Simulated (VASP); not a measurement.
## GW-BSE spectrum of CdSe (Cadmoselite)

Aim: the optical spectrum of CdSe (Cadmoselite) with the electron-hole interaction. The cell is of the wurtzite type, one of the forms listed for this formula. The start is a cell from a database of measured crystal structures.

Program: VASP 6.6.1. Level of theory: LDA; plane waves and PAW (Cd, Se), in the first sound run; inputs show where later runs differ. Results are calculated unless marked as measured.

Most raw output is cut from this account.

The database entry behind the starting cell differs from later determinations by our own check (inner coordinate of an old entry), so it need not match the best structure at ambient conditions.

## (1) The starting structure

It takes space group P6_3mc (No. 186, hexagonal). The conventional cell has a = 4.300 Å, b = 4.300 Å, c = 7.020 Å, α = 90.00°, β = 90.00°, γ = 120.00°. Cd has 4 Se at 2.61 to 2.70 Å nearest. Nearest to Se lie 4 Cd at 2.61 to 2.70 Å. Farther neighbours and most contacts between anions are not listed.

## (2) Relaxation

The atoms are relaxed first inside the given cell, which is kept (ISIF = 2), since band edges depend on the positions.

The input, INCAR:

```
SYSTEM = CdSe
PREC = Accurate
ENCUT = 400
EDIFF = 1E-06
NELM = 100
ISMEAR = 0
SIGMA = 0.05
LREAL = .FALSE.
ALGO = Normal
GGA = CA
NBANDS = 24
LWAVE = .FALSE.
LCHARG = .FALSE.
KPAR = 8
IBRION = 2
NSW = 60
ISIF = 2
EDIFFG = -0.01
```

The input, POSCAR:

```
CdSe
1.0
    4.3000000000      0.0000000000      0.0000000000
   -2.1500000000      3.7239092363      0.0000000000
    0.0000000000      0.0000000000      7.0200000000
Cd Se
2 2
Direct
    0.6666666667      0.3333333333      0.5000000000
    0.3333333333      0.6666666667      0.0000000000
    0.6666666667      0.3333333333      0.8850000000
    0.3333333333      0.6666666667      0.3850000000
```

The input, KPOINTS:

```
Automatic mesh
0
Gamma
6 6 3
0 0 0
```

PAW data sets: Cd and Se (PBE family, release 64).

Run with:

```bash
mpirun -np 8 vasp_std
```

The job ended after 7.8 s (8 MPI ranks of Intel Xeon Platinum 8488C (Sapphire Rapids), shared host; peak memory 1.4 GiB).

The PAW data sets were made with PBE, though LDA sets exist; this is a small mismatch. The run keeps the 12 symmetry operations of its start, so it cannot find a distortion of lower symmetry.

Relaxation path:

```tsv
step	energy less that of the first step (eV)	largest force (eV/Å)
1	0.0000	0.2678
2	-0.0114	0.1719
3	-0.0185	0.0084
```

The atoms that moved most (Å):

```tsv
atom	dx	dy	dz	length
Se3	0.000	0.000	-0.034	0.034
Cd1	0.000	0.000	0.034	0.034
Cd2	0.000	0.000	0.034	0.034
Se4	0.000	0.000	-0.034	0.034
```

Final coordinates:

```
Cd Se
1.0
     4.30000    0.00000    0.00000
    -2.15000    3.72391    0.00000
     0.00000    0.00000    7.02000
Cd Se
2 2
Cartesian
  2.1500 1.2413 3.5438
  0.0000 2.4826 0.0338
  2.1500 1.2413 6.1789
  0.0000 2.4826 2.6689
```

Numbers from this step:

- free energy (TOTEN): -13.58 eV
- Fermi energy: 0.872 eV
- pressure: -1.717 GPa

At LDA, with these data sets, the largest force is down to 0.0084 eV/Å.

## (3) Ground state

This step: LDA; plane waves and PAW (Cd_GW, Se_GW) (VASP 6.6.1).

The orbitals come from a self-consistent LDA run with a tight EDIFF and a narrow smearing. KPOINTS_OPT adds the bands along a path, which shows whether the mesh holds the band edges.

The input, INCAR:

```
SYSTEM = CdSe
PREC = Accurate
ENCUT = 300
EDIFF = 1E-08
NELM = 100
ISMEAR = 0
SIGMA = 0.01
LREAL = .FALSE.
ALGO = Normal
GGA = CA
NBANDS = 24
LORBIT = 11
LWAVE = .TRUE.
LCHARG = .FALSE.
KPAR = 8
```

The input, POSCAR:

```
CdSe
1.0
    4.3000000000      0.0000000000      0.0000000000
   -2.1500000000      3.7239092363      0.0000000000
    0.0000000000      0.0000000000      7.0200000000
Cd Se
2 2
Direct
    0.6666666667      0.3333333333      0.5048206220
    0.3333333333      0.6666666667      0.0048206220
    0.6666666667      0.3333333333      0.8801793780
    0.3333333333      0.6666666667      0.3801793780
```

The input, KPOINTS:

```
Automatic mesh
0
Gamma
6 6 4
0 0 0
```

The input, KPOINTS_OPT:

```
Line mode
12
Line-mode
Reciprocal
  0.00000000   0.00000000   0.00000000 GAMMA
  0.50000000   0.00000000   0.00000000 M

  0.50000000   0.00000000   0.00000000 M
  0.33333333   0.33333333   0.00000000 K

  0.33333333   0.33333333   0.00000000 K
  0.00000000   0.00000000   0.00000000 GAMMA

  0.00000000   0.00000000   0.00000000 GAMMA
  0.00000000   0.00000000   0.50000000 A

  0.00000000   0.00000000   0.50000000 A
  0.50000000   0.00000000   0.50000000 L

  0.50000000   0.00000000   0.50000000 L
  0.33333333   0.33333333   0.50000000 H

  0.33333333   0.33333333   0.50000000 H
  0.00000000   0.00000000   0.50000000 A

  0.50000000   0.00000000   0.50000000 L
  0.50000000   0.00000000   0.00000000 M

  0.33333333   0.33333333   0.00000000 K
  0.33333333   0.33333333   0.50000000 H
```

The projector-augmented-wave data sets are Cd_GW and Se_GW (LDA family, release 64).

Run with:

```bash
mpirun -np 8 vasp_std
```

Run time: 13 s. Hardware: 8 MPI ranks; peak memory 1.5 GiB.

This step gave:

```yaml
fermi_energy: 2.083 eV
pressure: -1.914 GPa
least_gap_on_mesh_and_path: 0.4041 eV
least_direct_gap_on_mesh_and_path: 0.4041 eV
```

The highest empty bands on the path are converged less tightly, to about 0.1 eV. Electronic bands along the path, in eV, zero at the valence-band top; v1 is the highest filled band, c1 the lowest empty one:

```tsv
point	v4	v3	v2	v1	c1	c2	c3	c4
Γ	-0.78	-0.06	0.00	0.00	0.40	2.00	5.72	5.72
0.55 of the way	-2.38	-1.47	-0.63	-0.45	2.53	3.32	4.96	5.68
M	-2.73	-1.90	-1.38	-0.77	3.03	3.15	4.60	5.95
0.55 of the way	-2.79	-2.25	-1.55	-1.35	3.85	4.24	4.31	5.95
K	-3.13	-1.93	-1.93	-1.72	4.02	4.64	4.64	6.80
0.55 of the way	-2.43	-1.58	-0.60	-0.56	2.64	3.78	4.89	5.39
Γ	-0.78	-0.06	0.00	0.00	0.40	2.00	5.72	5.72
0.45 of the way	-0.69	-0.69	-0.10	-0.10	1.43	2.08	5.60	5.79
A	-0.41	-0.41	-0.41	-0.41	2.17	2.17	5.66	5.66
0.45 of the way	-1.37	-1.37	-0.86	-0.86	3.18	3.18	4.82	4.82
L	-1.40	-1.40	-1.38	-1.38	2.73	2.73	4.71	4.71
0.45 of the way	-1.97	-1.97	-1.22	-1.22	3.20	3.20	5.06	5.06
H	-2.50	-2.50	-1.16	-1.16	3.58	3.58	5.61	5.61
0.55 of the way	-1.39	-1.39	-1.15	-1.15	3.50	3.50	4.77	4.77
A	-0.41	-0.41	-0.41	-0.41	2.17	2.17	5.66	5.66
jump to L	-1.40	-1.40	-1.38	-1.38	2.73	2.73	4.71	4.71
0.55 of the way	-2.31	-1.77	-1.20	-0.93	2.63	3.18	5.00	5.15
M	-2.73	-1.90	-1.38	-0.77	3.03	3.15	4.60	5.95
jump to K	-3.13	-1.93	-1.93	-1.72	4.02	4.64	4.64	6.80
0.45 of the way	-2.98	-1.93	-1.60	-1.60	4.21	4.21	4.42	6.31
H	-2.50	-2.50	-1.16	-1.16	3.58	3.58	5.61	5.61
```

Of the projections kept (Cd, Se), the largest for each band there; the rest of the weight can lie on other orbitals:

```tsv
point	v4	v3	v2	v1	c1	c2	c3	c4
Γ	Se 0.76	Se 0.79	Se 0.79	Se 0.79	Cd 0.59	Cd 0.69	Cd 0.80	Cd 0.80
M	Se 0.68	Se 0.75	Se 0.72	Se 0.77	Cd 0.56	Cd 0.72	Se 0.54	Se 0.59
K	Se 0.72	Se 0.71	Se 0.71	Se 0.72	Cd 0.68	Se 0.54	Se 0.54	Se 0.75
Γ	Se 0.76	Se 0.79	Se 0.79	Se 0.79	Cd 0.59	Cd 0.69	Cd 0.80	Cd 0.80
A	Se 0.77	Se 0.77	Se 0.77	Se 0.77	Cd 0.55	Cd 0.55	Se 0.53	Se 0.53
L	Se 0.74	Se 0.74	Se 0.75	Se 0.75	Cd 0.66	Cd 0.66	Cd 0.66	Cd 0.66
```

The cell has a gap of 0.404 eV on mesh and path. Spin-orbit coupling is left out, which can shift or reorder these edges.

## (4) Empty bands

The next step needs empty bands that the ground-state run didn't converge, so the Hamiltonian is diagonalised exactly for NBANDS bands, in a single step. LOPTICS writes the k-derivatives of the orbitals (WAVEDER), which give the long-wavelength limit of the screening.

The input, INCAR:

```
SYSTEM = CdSe
PREC = Accurate
ENCUT = 300
ISMEAR = 0
SIGMA = 0.01
LREAL = .FALSE.
GGA = CA
NBANDS = 256
ALGO = Exact
NELM = 1
LWAVE = .TRUE.
LCHARG = .FALSE.
LOPTICS = .TRUE.
NEDOS = 1000
CSHIFT = 0.1
```

POSCAR is that of step 3.

KPOINTS is that of step 3.

Run with:

```bash
mpirun -np 8 vasp_std
```

Elapsed: 20 s, on 8 MPI ranks; peak memory 2 GiB; 2.1 min of CPU time.

The gap is read at the computed k points alone, so it is an upper bound if they miss the band edges.

This step gave:

```
gap on the k-mesh              : 0.4041 eV
least direct gap on the k-mesh : 0.4041 eV
```

WAVECAR now holds 256 bands for 36 electrons. Its independent-particle dielectric tensor has xx, yy, zz = 32.5, 32.5, 23.9 on this mesh, which isn't tested for convergence in mesh or bands and lacks local fields. A value this large is set by the few k points at the smallest gap, and it enters the screening of any GW step.

## (5) evGW0

This step: evGW0 on LDA; plane waves and PAW (Cd_GW, Se_GW) (VASP 6.6.1).

The lowest NBANDSGW levels in G are updated for four passes while W stays fixed, so the result depends less on the starting levels. LWAVE keeps the quasiparticle levels in WAVECAR, and the W files hold the screened interaction for the next step.

The input, INCAR:

```
SYSTEM = CdSe
PREC = Accurate
ENCUT = 300
ISMEAR = 0
SIGMA = 0.01
LREAL = .FALSE.
GGA = CA
NBANDS = 256
ALGO = EVGW0
NELMGW = 4
ENCUTGW = 100
NOMEGA = 48
PRECFOCK = Fast
NBANDSGW = 32
LWAVE = .TRUE.
LCHARG = .FALSE.
```

POSCAR is that of step 4.

KPOINTS is that of step 4.

Run with:

```bash
mpirun -np 8 vasp_std
```

Run time: 37 min. Hardware: 8 MPI ranks; peak memory 3.4 GiB; 4.4 h of CPU time.

This step gave:

```
quasiparticle gap on the mesh                 : 1.431 eV
smallest direct quasiparticle gap on the mesh : 1.431 eV
gap of the starting orbitals on the mesh      : 0.4041 eV
```

QP gap by iteration, by row:

```tsv
iteration	gap (eV)	direct gap (eV)
1	1.265	1.265
2	1.401	1.401
3	1.426	1.426
4	1.431	1.431
```

GW takes the gap from 0.404 to 1.431 eV. The last pass still moved it by +5 meV. Spin-orbit coupling is left out. The value holds for 256 bands, ENCUTGW = 100 eV and this mesh, and isn't shown to be converged in them. VASP warns that the automatic setting of its frequency mesh failed and advises more k points, so the value is in doubt.

## (6) BSE, Tamm-Dancoff

This step: BSE on evGW0 on LDA; plane waves and PAW (Cd_GW, Se_GW) (VASP 6.6.1).

The Bethe-Salpeter equation adds the screened attraction of electron and hole to the quasiparticle pairs; ANTIRES = 0 leaves out the coupling to antiresonant pairs.

The input, INCAR:

```
SYSTEM = CdSe
PREC = Accurate
ENCUT = 300
ISMEAR = 0
SIGMA = 0.01
LREAL = .FALSE.
GGA = CA
NBANDS = 256
ALGO = BSE
NBANDSO = 5
NBANDSV = 4
OMEGAMAX = 25
NEDOS = 1000
CSHIFT = 0.1
PRECFOCK = Fast
LWAVE = .FALSE.
LCHARG = .FALSE.
ENCUTGW = 100
ANTIRES = 0
```

POSCAR is that of step 5.

KPOINTS is that of step 5.

Run with:

```bash
mpirun -np 8 vasp_std
```

Elapsed: 18 s, on 8 MPI ranks; peak memory 3.9 GiB.

Numbers from this step:

```
lowest excitation : 1.354 eV
```

The imaginary dielectric function has structure finer than the step of the table below, so its rows give means over 0.5 eV, whole bins alone (the curve runs from 0 to 25 eV). Peaks (eV: height): xx 1.38: 49.5, 3.55: 12.8, 4.38: 13.0; zz 1.38: 42.5, 2.93: 11.4, 3.80: 8.33, 4.43: 24.7, 5.31: 12.0, 7.06: 7.87.

From 5 filled and 4 empty bands alone, without any pair above OMEGAMAX = 25 eV, so strength is missing wherever others contribute; lines are broadened by CSHIFT, which also makes the tail under the first line. The imaginary dielectric function by photon energy; means over each step:

```tsv
photon energy (eV)	xx	zz
0.5	0.647	0.491
1.0	6.47	4.00
1.5	21.9	20.4
2.0	1.79	1.63
2.5	3.66	1.27
3.0	3.43	5.76
3.5	7.12	2.65
4.0	4.39	4.71
4.5	9.17	13.5
5.0	8.85	6.07
5.5	4.77	8.19
6.0	5.70	3.07
6.5	4.35	4.78
7.0	7.09	6.74
7.5	4.60	4.27
8.0	2.71	1.85
8.5	1.59	1.31
9.0	0.654	0.635
9.5	0.312	0.369
10.0	0.179	0.230
10.5	0.147	0.113
11.0	0.0627	0.0509
11.5	0.0445	0.0481
12.0	0.0336	0.0299
12.5	0.0247	0.0232
13.0	0.0204	0.0192
13.5	0.0173	0.0162
14.0	0.0148	0.0140
14.5	0.0128	0.0121
15.0	0.0112	0.0106
15.5	0.00993	0.00934
16.0	0.00878	0.00827
16.5	0.00784	0.00739
17.0	0.00705	0.00663
17.5	0.00633	0.00598
18.0	0.00573	0.00541
18.5	0.00521	0.00492
19.0	0.00476	0.00446
19.5	0.00436	0.00410
```

Some of the lowest 40 states alone, with states under 2.5 meV apart joined, scaled to the strongest line shown. Exciton lines, with heights relative to the strongest:

```tsv
position (eV)	lines merged	oscillator strength
1.354	2	100
1.399	1	43
2.202	2	0.0
2.539	2	11
2.552	2	0.0
2.917	2	9.4
2.922	1	0.0
2.941	2	0.0
2.947	2	11
2.983	2	0.0
2.991	2	0.0
3.022	2	0.0
3.033	1	0.0
3.046	1	0.0
3.136	2	0.0
3.149	2	0.0
3.233	2	0.0
3.247	2	0.0
3.580	2	24
```

The lowest excitation lies at 1.354 eV, -78 meV against the direct gap of these orbitals, a distance that this coarse mesh makes far too large. Peak heights aren't converged with the mesh, least of all at the onset.

## (7) Without the electron-hole attraction

This step: BSE on evGW0 on LDA, without the electron-hole attraction; plane waves and PAW (Cd_GW, Se_GW) (VASP 6.6.1).

LADDER = .FALSE. removes the attraction and keeps the local fields, which shows what the attraction does.

Edit INCAR of step 6 so:

```diff
@@ -19 +19,2 @@
 ANTIRES = 0
+LADDER = .FALSE.
```

POSCAR is that of step 6.

KPOINTS is that of step 6.

Run with:

```bash
mpirun -np 8 vasp_std
```

It took 12 s on 8 MPI ranks; peak memory 2.6 GiB; 90 s of CPU time.

This step gave:

```
lowest excitation : 1.434 eV
```

The imaginary dielectric function has structure finer than the step of the table below, so its rows give means over 1 eV, whole bins alone (the curve runs from 0 to 25 eV). Peaks (eV: height): xx 1.4: 47.8, 5.3: 13.7, 6.1: 11.0; zz 1.5: 39.6, 3.1: 7.66, 4.8: 12.2, 5.8: 14.7, 7.6: 11.6.

From 5 filled and 4 empty bands alone, without any pair above OMEGAMAX = 25 eV, so strength is missing wherever others contribute; lines are broadened by CSHIFT, which also makes the tail under the first line. Table of imaginary dielectric function by photon energy; means over each step:

```tsv
photon energy (eV)	xx	zz
1	9.69	6.81
2	4.76	5.46
3	2.65	2.59
4	4.30	2.30
5	7.50	7.21
6	6.07	7.78
7	5.73	5.29
8	6.12	5.66
9	2.52	2.12
10	0.405	0.609
11	0.147	0.113
12	0.0521	0.0507
13	0.0285	0.0269
14	0.0198	0.0187
15	0.0146	0.0138
16	0.0112	0.0106
17	0.00885	0.00837
18	0.00713	0.00675
19	0.00586	0.00554
20	0.00487	0.00461
21	0.00411	0.00389
```

The lowest excitation lies at 1.434 eV, +80 meV against the Tamm-Dancoff singlet. Peak heights aren't converged with the mesh, least of all at the onset.

## (8) Triplet excitons

This step: BSE on evGW0 on LDA, triplet excitons; plane waves and PAW (Cd_GW, Se_GW) (VASP 6.6.1).

Without the local-field term (LHARTREE = .FALSE.), which is the exchange between electron and hole, the same equation gives the triplet excitons, which light can't excite.

Edit INCAR of step 7 so:

```diff
@@ -19,2 +19,2 @@
 ANTIRES = 0
-LADDER = .FALSE.
+LHARTREE = .FALSE.
```

POSCAR is that of step 7.

KPOINTS is that of step 7.

Run with:

```bash
mpirun -np 8 vasp_std
```

Elapsed: 12 s, on 8 MPI ranks; peak memory 3.9 GiB; 89 s of CPU time.

This step gave:

```yaml
lowest_excitation: 1.350 eV
```

The lowest excitation lies at 1.350 eV, -4 meV against the Tamm-Dancoff singlet.

## (9) Summary

This step: BSE on evGW0 on LDA; plane waves and PAW (VASP 6.6.1).

No new run; the numbers come from the runs before.

Cost is wall time times ranks on a shared host, for this step alone, without the steps before it. Excitations by level:

```tsv
level	first excitation (eV)	cost (core minutes)
BSE, Tamm-Dancoff	1.354	2.45
without the electron-hole attraction	1.434	1.57
triplet excitons	1.35	1.57
```

## (10) Summary of results

| Item | Value |
| --- | --- |
| BSE, Tamm-Dancoff | lowest vertical excitation 1.354 eV; direct gap 1.431 eV |
| without the electron-hole attraction | lowest vertical excitation 1.434 eV; direct gap 1.431 eV |
| triplet excitons | lowest vertical excitation 1.350 eV, dark by spin; direct gap 1.431 eV |

**Reading.** The Bethe-Salpeter equation puts the lowest vertical singlet excitation at 1.354 eV, 0.08 eV below the direct gap of 1.431 eV; the states within 10 meV of it carry 100 % of the strength of the strongest such group among the lowest 40 states. The attraction moves the centre of weight of eps2 xx over the computed range by -0.64 eV against the run without the attraction, a shift that holds the same mesh error. The lowest triplet lies 4 meV below the lowest singlet. The binding energy was not obtained: in a well-screened crystal the exciton spreads over many cells, and on this mesh its distance from the gap is set by the mesh and is far too large. On such a mesh the heights of single peaks aren't converged either. Bands, response cutoff and mesh of the GW step weren't tested in this session. The orbitals give an independent-particle dielectric component as large as 33 on this mesh, so the screening is unlikely to be converged. Only the bands set by NBANDSO and NBANDSV form pairs, and any pair above OMEGAMAX = 25 eV is dropped, so the spectrum is that of this window; the window can cut degenerate bands, and the ratio of directions in the curves is that of the window, not of the crystal. VASP warned in the GW step that its automatic frequency mesh may not suit quasiparticle energies. Spin-orbit coupling is left out; with Cd and Se in the cell it can split or shift band edges, by an amount that depends on which atoms form them and isn't tested here. Not tabulated here, as repeats of values shown or as unfit to read for their mesh, reference level or band range: gaps (relaxation); eps2 curves (empty bands); eps1 curves and static values (BSE, empty bands, without the electron-hole attraction); exciton binding energies (BSE, triplet excitons); line lists of runs without attraction (without the electron-hole attraction).

## Does the coarse frequency grid matter?

The log of the run of step 5 holds a warning that should have been acted on:

```text
 -----------------------------------------------------------------------------
|                                                                             |
|           W    W    AA    RRRRR   N    N  II  N    N   GGGG   !!!           |
|           W    W   A  A   R    R  NN   N  II  NN   N  G    G  !!!           |
|           W    W  A    A  R    R  N N  N  II  N N  N  G       !!!           |
|           W WW W  AAAAAA  RRRRR   N  N N  II  N  N N  G  GGG   !            |
|           WW  WW  A    A  R   R   N   NN  II  N   NN  G    G                |
|           W    W  A    A  R    R  N    N  II  N    N   GGGG   !!!           |
|                                                                             |
|     Automatic setting of frequency mesh for GW failed. Frequency mesh       |
|     properly not suitable for determining QP energies. Consider             |
|     increasing number of kpoints.                                           |
|                                                                             |
 -----------------------------------------------------------------------------
```

NOMEGA = 48 has to cover frequencies up to 145 eV, and near 10 eV its points are 0.79 eV apart. Its first step, 0.22 eV, is too large beside a starting gap of 0.40 eV. The warning suggests more k points, but the grid itself can be refined on the same mesh. A coarse grid also brings a wide broadening, because the default CSHIFT goes as OMEGAMAX/NOMEGA, and that shifts the quasiparticle levels.

The cure is more frequencies, with the end of the grid's dense part (OMEGAMAX) set by hand. CSHIFT is fixed as well, or the broadening would change with every grid. After a fresh ground state and empty bands, the GW step runs with these changes:

```diff
-NOMEGA = 48
+NOMEGA = 384
+MAXMEM = 1400
+OMEGAMAX = 30
+CSHIFT = 0.2
```

MAXMEM only caps each rank's memory. Started by `mpirun -np 32 vasp_std`, it gives these band edges in OUTCAR:

```text
 k-point   1 :       0.0000    0.0000    0.0000
  band No. old QP-enery  QP-energies   sigma(KS)   T+V_ion+V_H  V^pw_x(r,r')   Z            occupation Imag(sigma)
    ...
     18       1.5617       1.5568     -13.2979      14.8528     -15.0249       0.7271       2.0000       0.0406
     19       2.9785       2.9795      -9.6082      12.5880      -6.4460       0.7608       0.0000      -0.0633
```

One finer run alone wouldn't show convergence, so it is part of a series:

| run | NOMEGA | OMEGAMAX (eV) | CSHIFT (eV) | spacing near 10 eV (eV) | grid warning | gap (eV) | wall time |
| --- | --- | --- | --- | --- | --- | --- | --- |
| first run | 48 | default | default | 0.79 | yes | 1.431 | 37 min |
| the same again | 48 | default | default | 0.79 | yes | 1.431 | 22 min |
| test | 192 | 30 | 0.4 | 0.14 | no | 1.485 | 26 min |
| test | 192 | 30 | 0.2 | 0.14 | no | 1.423 | 25 min |
| rerun | 384 | 30 | 0.2 | 0.14 | no | 1.423 | 27 min |
| test | 384 | 30 | 0.1 | 0.14 | no | 1.394 | 27 min |

Doubling the grid from 192 to 384 points moves the gap by 1 meV, and the warning is gone. By the logs the larger grid is no finer near 10 eV, so it doesn't test the spacing there. Halving the broadening from 0.4 to 0.2 eV moves it by 62 meV, and halving it again by 29 meV. Apart from that spacing, the frequency integration is now good to about 0.06 eV. Differences are taken before rounding. The first run was on 8 MPI ranks of Intel Xeon Platinum 8488C (Sapphire Rapids), shared host. The new runs used another build of VASP 6.6.1, on 32 MPI ranks of AMD EPYC (Zen 4) in a virtual machine, shared host.

The Bethe-Salpeter steps read the quasiparticle levels and the screening, so they were run again on the new ones:

| step | lowest excitation, first (eV) | rerun (eV) | below the direct gap, first (eV) | below it, rerun (eV) | wall time |
| --- | --- | --- | --- | --- | --- |
| BSE, Tamm-Dancoff | 1.354 | 1.357 | 0.078 | 0.066 | 18 s → 11 s |
| without the electron-hole attraction | 1.434 | 1.425 | -0.003 | -0.003 | 12 s → 7.7 s |
| triplet excitons | 1.350 | 1.353 | 0.082 | 0.069 | 12 s → 8 s |

The gap goes from 1.431 to 1.423 eV. So the coarse grid happened to matter little here, which only the rerun could show. The reruns keep the bands, response cutoff and k mesh of the first, so they say nothing about convergence in those.

[Lines on the potential files, build, host, timing and source positions are cut from VASP's logs without a mark.]

[Logs are printed without paths, hosts, clocks, repeated set-up lines and the standing remarks that a program may print on its own settings, such as how far it seeks lower states.]

[Hosts, paths, dates, database ids (printed as entryN), source tags and the programs' standing remarks are cut or masked in the printed files.]

[Pressures printed for these runs are not shown converged in the cutoff: they can be off by several GPa and have the wrong sign.]
